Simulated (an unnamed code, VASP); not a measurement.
# SnTeSe in two plane-wave programs, part 2 of 2

Wanted: the spread between two codes on one cell, functional and k mesh. The cell is taken from a series of runs on this material, whose earlier steps may have relaxed, scaled, displaced or heated it; both programs get it as it stands.

VASP 6.6.1 and the unnamed code.

So far: Starting point; VASP: zone-centre phonons, PBE.

## (3) the unnamed code: zone-centre phonons, PBE

Level of this step: the unnamed code beside VASP: Kohn-Sham DFT, plane waves, PBE (unnamed code).

The unnamed code runs on its PAW soft_1 files.

The same cell, functional, mesh and smearing now go to the unnamed code, which takes its cutoff from its data sets.

input.yaml reads:

```yaml
crystal:
  lattice:
    - [3.9926122787, 0.0, 0.0]
    - [-1.9963061393, 3.5614347706, 0.0]
    - [0.0, 0.0, 30.0]
  atoms:
    - { symbol: Sn, position: [-0.0020093231, -0.0040186463, 0.3351191392] }
    - { symbol: Se, position: [0.3327262456, 0.6654524912, 0.3866729345] }
    - { symbol: Te, position: [0.6692830775, 0.338566155, 0.2748745927] }
  periodic: [true, true, false]
kpoints:
  mp_grid: { grid: [12, 12, 1] }
hamiltonian:
  xc: pbe
  pseudopotentials: { kind: paw, paw: { folder: soft_1 } }
scf:
  occupations: { method: methfessel_paxton, width: 0.2 }
output:
  eigenvalues: true
phonons:
  method: dfpt
```

Run with:

```
$ dft run input.yaml --threads 8 --pin off --max-ram 16384MiB --backend cpu --events-out ev --progress --plain --runs-dir out
```

Numbers of over 12 decimals in the logs are rounded to 6 here.

What it wrote:

```text
zone centre: on kpoints.mp_grid the ground state, and the responses unless they are solved on pairs of k-points, stand on 43 of the mesh's 144 k-points, reduced under 2 symmetry operations, with k and −k counted as one. Each operation leaves every solved displacement unchanged or reverses it
Engine: dft, x86_64-unknown-linux-gnu
Pseudopotentials: kind: paw
Pseudopotential: Sn, paw, valence charge 14, recommended cutoff 420 eV (normal), soft_1/Sn.paw
Pseudopotential: Se, paw, valence charge 16, recommended cutoff 420 eV (normal), soft_1/Se.paw
Pseudopotential: Te, paw, valence charge 16, recommended cutoff 420 eV (normal), soft_1/Te.paw
Functional definition: PBE
  parameter kappa = 0.804
  parameter beta = 0.066725
  exchange = pbe_x(kappa = kappa, mu = beta*pi^2/3)
  correlation = pbe_c(beta = beta)
Crystal: 3 atoms, lattice volume = 426.583 Å³
Basis set: ecut = 420 eV, 8321 PW (Γ), exchange–correlation on 60×60×432 points (8 copies of the dense FFT grid, shifted against one another)
Bands: 28, of which v1, the nominal top of the filled ones, is band 23 counted from 1 (22 counted from 0)
Symmetry: 2 space group operations
k-points: 43 of 144 (time reversal used)
Non-local potential: Sn, projectors of the file, l = 0: 2, l = 1: 2, l = 2: 2, l = 3: 1
Non-local potential: Se, projectors of the file, l = 0: 2, l = 1: 2, l = 2: 3, l = 3: 1
Non-local potential: Te, projectors of the file, l = 0: 2, l = 1: 2, l = 2: 2, l = 3: 1
PAW form: soft (Blöchl's): semilocal exchange-correlation on the pseudo side does not see the compensation charge
PAW one-centre angular grid: Sn, 590 points (default); XC on 64 Gauss nodes
PAW one-centre angular grid: Se, 590 points (default); XC on 64 Gauss nodes
PAW one-centre angular grid: Te, 590 points (default); XC on 64 Gauss nodes
Initial density: superposition of atomic densities (neutral atoms: chi_scale 0, normalization atom)
Initial wavefunctions: pseudopotential atomic-orbital guess
Functional: x = pbe(κ = 0.804, μ = 0.219515), c = pbe(β = 0.066725)
iter 1 solved again at ethr=2.01e-3 eV; its pass at ethr=3.10e-3 eV (dr2=9.24e-1 eV) is discarded
SCF iter   1: F=—  HF=-18474.143053 eV  |F-HF|=—  |Δ(HF+E_count)|=         —  Δρ=1.11e-2  dr2=9.36e-1  ethr=2.01e-3  ⟨swp⟩=1.1  Hψ=9416  notcnv=0
preconditioner: auto → LDOS  [metal: Δε(μ)=0.113 eV  Ē_g=8.917 eV  σ=0.200 eV  W_gap=0.45  n_scr=50 (ndim 8)  ℏωp=7.2 eV  f_vac=0.755  D(μ)=0.78/eV (n_scr^D=4)  β→1.0]
SCF iter   2: F=—  HF=-18474.120960 eV  |F-HF|=—  |Δ(HF+E_count)|=   2.21e-2  S|Δr|=    0.00e0  Δρ=7.84e-3  dr2=1.32e0  ethr=2.01e-3  ⟨swp⟩=4.1  Hψ=3058  notcnv=0  defer=9
SCF iter   3: F=—  HF=-18473.948110 eV  |F-HF|=—  |Δ(HF+E_count)|=   1.73e-1  S|Δr|=    0.00e0  Δρ=1.57e-3  dr2=6.57e-2  ethr=2.01e-3  ⟨swp⟩=3.3  Hψ=2158  notcnv=0  defer=13
SCF iter   4: F=—  HF=-18473.943366 eV  |F-HF|=—  |Δ(HF+E_count)|=   4.74e-3  S|Δr|=    0.00e0  Δρ=5.73e-4  dr2=2.72e-3  ethr=1.43e-4  ⟨swp⟩=2.4  Hψ=1858  notcnv=0  defer=13
SCF iter   5: F=—  HF=-18473.942711 eV  |F-HF|=—  |Δ(HF+E_count)|=   6.55e-4  S|Δr|=    0.00e0  Δρ=1.24e-4  dr2=9.96e-5  ethr=5.91e-6  ⟨swp⟩=3.0  Hψ=1978  notcnv=0  defer=13
SCF iter   6: F=—  HF=-18473.942775 eV  |F-HF|=—  |Δ(HF+E_count)|=   6.40e-5  S|Δr|=    0.00e0  Δρ=4.22e-5  dr2=2.02e-5  ethr=2.17e-7  ⟨swp⟩=3.4  Hψ=2379  notcnv=0  defer=13
SCF iter   7: F=—  HF=-18473.942777 eV  |F-HF|=—  |Δ(HF+E_count)|=   2.03e-6  S|Δr|=    0.00e0  Δρ=1.29e-5  dr2=6.60e-7  ethr=4.40e-8  ⟨swp⟩=2.9  Hψ=1932  notcnv=0  defer=13
SCF iter   8: F=—  HF=-18473.942825 eV  |F-HF|=—  |Δ(HF+E_count)|=   4.78e-5  S|Δr|=    0.00e0  Δρ=4.78e-6  dr2=1.45e-7  ethr=1.43e-9  ⟨swp⟩=3.1  Hψ=2419  notcnv=0  defer=13
SCF iter   9: F=—  HF=-18473.942825 eV  |F-HF|=—  |Δ(HF+E_count)|=   1.69e-8  S|Δr|=    0.00e0  Δρ=1.30e-6  dr2=6.22e-9  ethr=3.14e-10  ⟨swp⟩=2.9  Hψ=2170  notcnv=0  defer=13
SCF iter  10: F=—  HF=-18473.942825 eV  |F-HF|=—  |Δ(HF+E_count)|=   4.22e-8  S|Δr|=    0.00e0  Δρ=4.42e-7  dr2=1.18e-9  ethr=1.35e-11  ⟨swp⟩=3.0  Hψ=2532  notcnv=0  defer=13
SCF iter  11: F=—  HF=-18473.942825 eV  |F-HF|=—  |Δ(HF+E_count)|=   2.04e-9  S|Δr|=    0.00e0  Δρ=9.81e-8  dr2=3.74e-11  ethr=2.56e-12  ⟨swp⟩=2.9  Hψ=2362  notcnv=0  defer=13
SCF iter  12: F=-18473.942825 eV  HF=-18473.942825 eV  |F-HF|=2.98e-10  |Δ(HF+E_count)|=   1.27e-9  S|Δr|=    0.00e0  Δρ=2.99e-8  dr2=2.90e-12  ethr=1.00e-12  ⟨swp⟩=17.0  Hψ=8547  notcnv=0
SCF 1 converged in 12 iterations: F = -18473.942825 eV  dr2 = 2.90e-12
  greatest PAW one-centre occupation: 1.000 electrons in one spin orbital (limit 2), on the Se atom at site 1 (counted from 0), in its partial waves of l = 2
DFPT response loops at Γ: preconditioner auto → none (partly filled bands, converged f_vac=0.760); β = 0.50; Broyden in place of MSR1
SCF converged after 12 iterations
Stability not checked: this state was not tested for a lower state beside it, because cold or Methfessel-Paxton smearing, or corrected tetrahedra, fill the levels in a way that the test cannot read (fill_not_monotonic; see scf.lower_state_search)
Free energy (F): -18473.942825 eV
Harris-Foulkes:  -18473.942825 eV  (|F-HF|=2.98e-10)
Internal energy: -18473.943345 eV  (E = F + TS)
E sigma→0 (E₀):  -18473.942955 eV
Entropy (-TS):   0.000521 eV (0.174 meV/atom)
Fermi energy:    -5.351031 eV
--- Per-component energies (eV) ---
  E_band       = -1375.874221
  E_kinetic    = 448.601285
  E_local      = -83490.300908  (includes V_loc(G=0)·N_el)
  E_nonlocal   = -143.426865
  E_hartree    = 41494.735888
  E_xc         = -331.311228
  E_vxc        = -269.772722  (∫ρ·V_xc dr)
  E_paw        = -11172.504197  (= ΣΔE_a)
  E_vpaw       = -910.446863  (= ΣTr[D̂ρ^β])
  E_aug_tail   = 0.000030  (compensation charges beyond the density's cutoff)
  E_ewald      = 34720.262650
  E_smearing   = 0.000521  (= −TS)
  E_closure    = -0.000000  (closes the sum)
  Σ components = -18473.942825   (vs F -18473.942825, Δ=0.00e0)
--- Band table (eV; the first three rows and the last of 43) ---
  k-point 0: bands = [... 19 lower, -6.5319, -6.4753, -5.4816, -5.2460, -4.7616, -2.7937, -1.8910 (-1.8910°), -1.7364, ... 1 higher]
  k-point 1: bands = [... 19 lower, -6.7213, -6.5935, -5.9276, -5.2757, -4.3914, -2.3744, -1.9749 (-1.9749°), -1.5955, ... 1 higher]
  k-point 2: bands = [... 19 lower, -6.8906, -6.8754, -6.5041, -5.3686, -4.0797, -2.3205, -1.2856 (-1.2856°), -1.2562, ... 1 higher]
  k-point 42: bands = [... 19 lower, -8.8179, -7.9476, -6.8356, -6.1762, -4.4144, -1.5900, -0.7911, -0.4581, ... 1 higher]
  ° read free of the cell's end (the report's vacuum.weakly_bound_levels)
--- Phonons (Γ-DFPT): 9 representative perturbations + reference, on 43 of 144 k-points (Σ response iterations 35) ---
  k mesh reduced under 2 symmetry operations, with k and −k counted as one. Each operation leaves every solved displacement unchanged or reverses it
  ASR residual: 4.118e-5 → 0.000e0 eV/Å²; symmetrization residual: 1.241e-5 eV/Å²
  ASR residual per site (eV/Å²): 3.95e-5 2.44e-5 4.12e-5
  Γ frequencies (cm⁻¹): 0.00 0.00 0.00 73.85 80.91 106.86 115.87 132.00 204.12
  non-analytic LO–TO correction: not included (Born effective charges unavailable; polar crystals: no LO–TO splitting at Γ)
```

The job ended after 61 s (8 threads of AMD EPYC 7B13 (Zen 3), shared host; peak memory 2.4 GiB).

## (4) Side by side

Known differences besides the potentials themselves: the unnamed code cuts the interaction across the vacuum, VASP repeats the sheet with a dipole correction (LDIPOL); the data sets hold 46 valence electrons in the unnamed code (on its PAW soft_1 files) and 26 in VASP; the cutoff is 420 eV in the unnamed code and 500 eV in VASP. Total energies have different zeros and are not compared.

The two programs side by side:

| quantity | unnamed code | VASP | difference |
| --- | --- | --- | --- |
| frequency 1 of the sorted lists (cm⁻¹) | 0.0 | -42.4 | +42.4 |

That frequency is where the two lists differ most. Here are all the zone-centre modes by rising frequency (cm⁻¹; imaginary ones negative). Three are rigid translations and should lie at zero:

| program | modes |
| --- | --- |
| unnamed code | 0.0, 0.0, 0.0, 73.8, 80.9, 106.9, 115.9, 132.0, 204.1 |
| VASP | -42.4, -0.7, -0.1, 73.8, 81.0, 106.9, 115.4, 128.5, 198.9 |

Not compared: the zone-centre modes one by one (VASP has an acoustic mode far from zero). Where the cell holds vacuum, a pressure given here is an average over it and none of the material.

## (5) Outcome

```json
{"difference in frequency 1 of the sorted lists (zone-centre phonons, PBE)": "42 cm⁻¹"}
```

In words: The difference in frequency 1 of the sorted lists is 42 cm⁻¹ (zone-centre phonons, PBE). The data sets hold unlike numbers of valence electrons (46 in the unnamed code and 26 in VASP), so part of the differences may come from the potentials. What causes the difference of the zone-centre phonons, PBE pair stays open here. Such differences can come from data sets, numerical settings and the points named under the comparisons, not from the functional's error against experiment.

## Going back: the dipole correction in a response run

The run discussed here is shown in an earlier part, not in this one.

The input of VASP's phonon run of SnTeSe at PBE combines linear response (IBRION = 8) with the dipole correction (LDIPOL). VASP doesn't warn of that, but in this version the combination can spoil the modes that move atoms along the normal. The modes show it: a free slab can be moved in any direction at no cost, so three of them must be zero, yet only two lie within 10 cm⁻¹ of zero.

The rerun leaves the dipole correction out. Changes to INCAR:

```diff
-LDIPOL = .TRUE.
-IDIPOL = 3
-DIPOL = 0.5 0.5 0.332
-LVHAR = .TRUE.
-KPAR = 2
+KPAR = 16
```

KPAR shares the k points among the ranks. Before and after:

| run | LDIPOL |
| --- | --- |
| first run | on |
| rerun | off |
| finite displacements | on |

The modes in cm⁻¹, with imaginary ones negative and each column sorted, so that a row need not be the same vibration throughout:

| no. | first run | rerun | finite displacements | unnamed code, unchanged |
| --- | --- | --- | --- | --- |
| 1 | -42.4 | -0.7 | -0.3 | 0.0 |
| 2 | -0.7 | -0.2 | -0.2 | 0.0 |
| 3 | -0.1 | -0.1 | -0.1 | 0.0 |
| 4 | 73.8 | 73.8 | 73.8 | 73.8 |
| 5 | 81.0 | 81.0 | 81.0 | 80.9 |
| 6 | 106.9 | 106.8 | 106.9 | 106.9 |
| 7 | 115.4 | 115.3 | 115.7 | 115.9 |
| 8 | 128.5 | 132.3 | 132.3 | 132.0 |
| 9 | 198.9 | 204.6 | 204.8 | 204.1 |

Finite displacements (IBRION = 6) are an independent check, and do work with the dipole correction. Row by row, the rerun and that check differ by at most 0.4 cm⁻¹. The first run was on 2 MPI ranks of Intel Xeon Platinum 8488C (Sapphire Rapids), shared host. The new runs used another build of VASP 6.6.1, on 16 MPI ranks of AMD EPYC (Zen 3) in a virtual machine, shared host.

Row by row, the first run and the rerun differ most at no. 1 (-42.4 against -0.7 cm⁻¹) and no. 9 (198.9 against 204.6 cm⁻¹). Row by row, the rerun and the unnamed code differ by at most 0.7 cm⁻¹. These values supersede the first ones. Other numbers and conclusions above still rest on the first settings, and may be off too.

[Lines on the potential files, build, host, timing and source positions are cut from VASP's logs without a mark.]

[Logs are printed without paths, hosts, clocks, repeated set-up lines and the standing remarks that a program may print on its own settings, such as how far it seeks lower states.]

[Hosts, paths, dates, database ids (printed as entryN), source tags and the programs' standing remarks are cut or masked in the printed files.]

[VASP runs that did not converge can be left out without a line of their own.]
